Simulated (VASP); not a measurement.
# NdZrS2 (P4/mmm) in VASP: relaxation of cell and atoms with PBE

Aim: the relaxation of cell and atoms of NdZrS2 with PBE.

Program: VASP 6.6.1. These are calculated values, not measurements. Logs are shortened: lines on timing, memory, paths and dates and some standing lists are left out, and cuts for length are marked.

### 1 The cell of the first run

The structure is tetragonal, space group P4/mmm (No. 123). Conventional cell: a = 4.840 Å, b = 4.840 Å, c = 4.764 Å, α = 90.00°, β = 90.00°, γ = 90.00°. Within 3.1 Å of Nd (site symmetry 4/mmm) lie 2 S at 2.38 Å. Within 3.1 Å of Zr (site symmetry 4/mmm) lie 2 S at 2.38 Å. S (site symmetry 4/mmm) has 2 Zr at 2.38 Å within 3.1 Å. S (site symmetry 4/mmm) has 2 Nd at 2.38 Å within 3.1 Å.

The cell was generated, and may not be a known phase.

### 2 Relaxation of cell and atoms, PBE

Input file INCAR:

```
SYSTEM = NdZrS2
ALGO     = Normal         ! electronic algorithm
EDIFF    = 1E-7           ! SCF threshold, eV
EDIFFG   = -0.08          ! ionic threshold
ENCUT    = 500            ! plane-wave cutoff, eV
GGA      = PE             ! functional
GGA_COMPAT= .FALSE.      
IBRION   = 2              ! ionic algorithm
ISIF     = 3              ! what is computed and relaxed
ISMEAR   = 0              ! smearing method
LASPH    = .TRUE.         ! aspherical terms in the spheres
LCHARG   = .FALSE.        ! write CHGCAR
LMAXMIX  = 6              ! l up to which the mixer works
LREAL    = .FALSE.        ! projectors in reciprocal space
LWAVE    = .FALSE.        ! write WAVECAR
NELM     = 200            ! most SCF steps
NELMIN   = 4            
NSW      = 36             ! ionic steps
PREC     = Accurate       ! precision mode
SIGMA    = 0.2            ! smearing width, eV
```

Input file KPOINTS:

```
k-points
0
G
  4 4 4
  0 0 0
```

Input file POSCAR:

```
NdZrS2
1.0
    4.8403437700      0.0000000000      0.0000000000
    0.0000000000      4.8403437700      0.0000000000
    0.0000000000      0.0000000000      4.7640891300
Nd Zr S
1 1 2
Direct
    0.5000000000      0.5000000000      0.5000000000
    0.0000000000      0.0000000000      0.0000000000
    0.0000000000      0.0000000000      0.5000000000
    0.5000000000      0.5000000000      0.0000000000
```

Potentials or basis: VASP PAW PBE potentials, release 64 (Nd_3, Zr_sv, S), 4f in core.

Command:

```sh
$ cat potpaw_PBE.64/Nd_3/POTCAR potpaw_PBE.64/Zr_sv/POTCAR potpaw_PBE.64/S/POTCAR > POTCAR
$ mpirun -np 1 vasp_std > vasp.out
```

OUTCAR:

```text
SYSTEM = NdZrS2
   EDIFF = 1E-7
   EDIFFG = -0.08
   ENCUT = 500
   GGA = PE
   IBRION = 2
   ISIF = 3
   ISMEAR = 0
   LASPH = .TRUE.
   LREAL = .FALSE.
   NELM = 200
   NELMIN = 4
   NSW = 36
   PREC = Accurate

 ion  position               nearest neighbor table
   1  0.500  0.500  0.500-   4 2.38   4 2.38
   2  0.000  0.000  0.000-   3 2.38   3 2.38
   3  0.000  0.000  0.500-   2 2.38   2 2.38
   4  0.500  0.500  0.000-   1 2.38   1 2.38

  LATTYP: Found a simple tetragonal cell.
 ALAT       =     4.8403437700
 C/A-ratio  =     0.9842460280

  Lattice vectors:

 A1 = (   4.8403437700,   0.0000000000,   0.0000000000)
 A2 = (   0.0000000000,   4.8403437700,   0.0000000000)
 A3 = (   0.0000000000,   0.0000000000,   4.7640891300)

Analysis of symmetry for initial positions (statically):
=====================================================================
 Subroutine PRICEL returns:
 Original cell was already a primitive cell.

 Routine SETGRP: Setting up the symmetry group for a
 simple tetragonal supercell.

 Subroutine GETGRP returns: Found 16 space group operations
 (whereof 16 operations were pure point group operations)
 out of a pool of 16 trial point group operations.

The static configuration has the point symmetry D_4h.

Analysis of symmetry for dynamics (positions and initial velocities):
=====================================================================
 Subroutine PRICEL returns:
 Original cell was already a primitive cell.

 Routine SETGRP: Setting up the symmetry group for a
 simple tetragonal supercell.

 Subroutine GETGRP returns: Found 16 space group operations
 (whereof 16 operations were pure point group operations)
 out of a pool of 16 trial point group operations.

The dynamic configuration has the point symmetry D_4h.

 Subroutine INISYM returns: Found 16 space group operations
 (whereof 16 operations are pure point group operations),
 and found     1 'primitive' translations

----------------------------------------------------------------------------------------

                                     Primitive cell

  volume of cell :     111.6175

  direct lattice vectors                    reciprocal lattice vectors
     4.840343770  0.000000000  0.000000000     0.206596896  0.000000000  0.000000000
     0.000000000  4.840343770  0.000000000     0.000000000  0.206596896  0.000000000
     0.000000000  0.000000000  4.764089130     0.000000000  0.000000000  0.209903714

  length of vectors
     4.840343770  4.840343770  4.764089130     0.206596896  0.206596896  0.209903714

[... 40 lines left out ...]
            Coordinates               Weight
  0.000000  0.000000  0.000000      1.000000
  0.250000  0.000000  0.000000      4.000000
  0.500000  0.000000  0.000000      2.000000
  0.250000  0.250000  0.000000      4.000000
  0.500000  0.250000  0.000000      4.000000
  0.500000  0.500000  0.000000      1.000000
[... 10 lines left out ...]
  0.500000  0.250000  0.500000      4.000000
  0.500000  0.500000  0.500000      1.000000
   k-points           NKPTS =     18   k-points in BZ     NKDIM =     18   number of bands    NBANDS=     21
   number of dos      NEDOS =    301   number of ions     NIONS =      4
   total plane-waves  NPLWV =  46656
   dimension x,y,z NGX =    36 NGY =   36 NGZ =   36
   dimension x,y,z NGXF=    72 NGYF=   72 NGZF=   72
   ions per type =               1   1   2
   NGX,Y,Z   is equivalent  to a cutoff of  12.36, 12.36, 12.56 a.u.
   NGXF,Y,Z  is equivalent  to a cutoff of  24.73, 24.73, 25.12 a.u.
 SYSTEM =  NdZrS2
   PREC   = accura    normal or accurate (medium, high low for compatibility)
   ISTART =      0    job   : 0-new  1-cont  2-samecut
   ICHARG =      2    charge: 1-file 2-atom 10-const
   ISPIN  =      1    spin polarized calculation?
   LNONCOLLINEAR =      F non collinear calculations
   LSORBIT =      F    spin-orbit coupling
   LASPH  =      T    aspherical Exc in radial PAW
   ENCUT  =  500.0 eV  36.75 Ry    6.06 a.u.   8.83  8.83  8.69*2*pi/ulx,y,z
   NELM   =    200;   NELMIN=  4; NELMDL= -5     # of ELM steps
   EDIFF  = 0.1E-06   stopping-criterion for ELM
   LREAL  =      F    real-space projection
   EDIFFG = -.8E-01   stopping-criterion for IOM
   NSW    =     36    number of steps for IOM
   IBRION =      2    ionic relax: 0-MD 1-quasi-New 2-CG
   NFREE  =      1    steps in history (QN), initial steepest desc. (CG)
   ISIF   =      3    stress and relaxation
   ISYM   =      2    0-nonsym 1-usesym 2-fastsym
   POTIM  = 0.5000    time-step for ionic-motion
   TEBEG  =    0.0;   TEEND  =   0.0 temperature during run
   PSTRESS=    0.0 pullay stress
   NELECT =      35.0000    total number of electrons
   NUPDOWN=      -1.0000    fix difference up-down
   EMIN   =  10.00;   EMAX   =-10.00  energy-range for DOS
   EFERMI =   0.00;   METHOD = LEGACY
   ISMEAR =     0;   SIGMA  =   0.20  broadening in eV -4-tet -1-fermi 0-gaus
   EFERMI_NEDOS =   21; number of points for ismear=-14 and -15
   IALGO  =     38    algorithm
   IMIX   =      4    mixing-type and parameters
     AMIX     =   0.40;   BMIX     =  1.00
     AMIX_MAG =   1.60;   BMIX_MAG =  1.00
  volume/ion in A,a.u.               =      27.90       188.31
  Fermi-wavevector in a.u.,A,eV,Ry     =   1.112210  2.101772 16.830554  1.237011
  Thomas-Fermi vector in A             =   2.248782
   LORBIT       =      0    0 simple, 1 ext, 2 COOP (PROOUT), +10 PAW based schemes
   GGA     = PE    functional components
   LHFCALC =     F    Hartree Fock is set to
   AEXX    =    0.0000 exact exchange contribution
   IVDW    =     0    specifies the selected vdW correction
   LEPSILON=     F    determine dielectric tensor
   LRPA    =     F    only Hartree local field effects (RPA)
 conjugate gradient relaxation of ions
 non-spin polarized calculation
 Gauss-broadening in eV      SIGMA  =   0.20
  energy-cutoff  :      500.00
  volume of cell :      111.62
 maximum number of plane-waves:      2865
 NGX is ok and might be reduce to    36

--------------------------------------- Ionic step        1  -------------------------------------------

 number of electron      34.9999999 magnetization

 Free energy of the ion-electron system (eV)
  ---------------------------------------------------
  ext. energy  EPLUGINS =         0.00000000
  ---------------------------------------------------
  free energy    TOTEN  =       -23.45089505 eV

  energy without entropy =      -23.38320876  energy(sigma->0) =      -23.41705191

 E-fermi :   5.2547     XC(G=0):  -9.2661

 val. band max:        5.2274576487   @ k =   0.5000   0.5000   0.2500
 cond. band min:       5.2569232005   @ k =   0.2500   0.2500   0.2500
 fundamental gap:      0.0294655518
 Fermi energy:         5.2547339390
[... 1172 lines left out ...]
--------------------------------------- Ionic step        9  -------------------------------------------

 number of electron      35.0000004 magnetization

 Free energy of the ion-electron system (eV)
  ---------------------------------------------------
  ext. energy  EPLUGINS =         0.00000000
  ---------------------------------------------------
  free energy    TOTEN  =       -27.87227694 eV

  energy without entropy =      -27.81755329  energy(sigma->0) =      -27.84491512

 E-fermi :   8.1384     XC(G=0): -10.7554

 val. band max:        8.0980242861   @ k =   0.2500   0.0000   0.5000
 cond. band min:       8.2502169948   @ k =   0.2500   0.0000   0.2500
 fundamental gap:      0.1521927087
 Fermi energy:         8.1384019535
[... 461 lines left out ...]
  FREE ENERGIE OF THE ION-ELECTRON SYSTEM (eV)
  ---------------------------------------------------
  free  energy   TOTEN  =       -27.8722769419 eV

  energy  without entropy=      -27.8175532934  energy(sigma->0) =      -27.84491512

 reached required accuracy - stopping structural energy minimisation
```

Run time: 3.9 min. Hardware: 1 thread of Intel Xeon 6975P-C (Granite Rapids), shared host; peak memory 0.24 GiB.

Results:

```yaml
Free_energy: -27.8723 eV
Relaxed_volume: 20.86 Å³/atom
Relaxed_cell: a = 3.895 Å, b = 3.895 Å, c = 5.501 Å, α = 90.00°, β = 90.00°, γ = 90.00°
Space_group_after_relaxing_to_0.1_Å: P4/mmm (No. 123)
Energy_gained_by_relaxing: 1105.3 meV/atom
Ionic_steps: 9
Pressure_after_relaxing: 0.3 GPa
```

Stress tensor (GPa, compression positive):
```
 0.48  0.00  0.00
 0.00  0.48  0.00
 0.00  0.00 -0.16
```

Step by step:
| step | energy change (eV) | largest force (eV/Å) | pressure (GPa) | volume (Å³) |
| --- | --- | --- | --- | --- |
| 1 | 0.0000 | 0.0000 | 6.79 | 111.62 |
| 2 | -1.3375 | 0.0000 | -16.01 | 125.23 |
| 3 | -1.7936 | 0.0000 | -12.91 | 119.52 |
| 4 | -4.2461 | 0.0000 | -6.26 | 90.18 |
| 5 | -4.2901 | 0.0000 | -3.52 | 87.59 |
| 6 | -4.4172 | 0.0000 | 0.12 | 83.59 |
| 7 | -4.4208 | 0.0000 | -0.53 | 84.09 |
| 8 | -4.4207 | 0.0000 | -0.62 | 84.16 |
| 9 | -4.4214 | 0.0000 | 0.26 | 83.44 |

Final structure:
```yaml
crystal:
  lattice:
    - [3.89459, 0.00000, 0.00000]
    - [0.00000, 3.89459, 0.00000]
    - [0.00000, 0.00000, 5.50104]
  atoms:
    - { symbol: Nd, position: [0.50000, 0.50000, 0.50000] }
    - { symbol: Zr, position: [0.00000, 0.00000, 0.00000] }
    - { symbol: S, position: [0.00000, 0.00000, 0.50000] }
    - { symbol: S, position: [0.50000, 0.50000, 0.00000] }
```

Caveat: the volume moved by over 15 % at a fixed basis, so the end points are rough; the highest band isn't always empty, so the run may have too few bands; spin-orbit coupling is left out, which moves the levels of the heavy elements; the 4f electrons are frozen in the core, so they carry no moment and show no levels; the run has no spin polarisation.

A second look at the settings:

There is a warning in the output of the VASP run above:

```
Your highest band is occupied at some k-points! Unless you are
performing a calculation for an insulator or semiconductor, without
unoccupied bands, you have included TOO FEW BANDS!! Please increase
the parameter NBANDS in file INCAR to ensure that the highest band
is unoccupied at all k-points. It is always recommended to include
a few unoccupied bands to accelerate the convergence of
molecular-dynamics runs (even for insulators or semiconductors),
since the presence of unoccupied bands improves wavefunction
prediction and helps to suppress 'band-crossings'.
```

With 21 bands the highest one wasn't always empty. A run without an empty band can't tell whether further states should be occupied, and if they should, its results are off.

So the calculation was run again with this line in the INCAR, all else as before:

```
NBANDS = 30
```

The warning no longer appears.

|  | first run | second run |
| --- | --- | --- |
| energy per atom, σ → 0 (eV) | -6.9612 | -6.9636 |
| relaxed volume per atom (Å³) | 20.86 | 20.85 |
| relaxed length of the first cell vector (Å) | 3.895 | 3.894 |
| relaxed length of the third cell vector (Å) | 5.501 | 5.500 |

With the change the energy per atom falls by 0.0024 eV. As far as this setting goes, the second run's values are the better ones. But the second run ends far from its input cell, whose plane waves it kept, so it should be relaxed again from there. The other settings and the input cell are as before, and weren't tested.

Both runs used VASP 6.6.1, the later one in a build with local bug fixes that don't change this comparison. The second took 222 s on one core of an Intel Xeon 6975P-C, on a shared host.
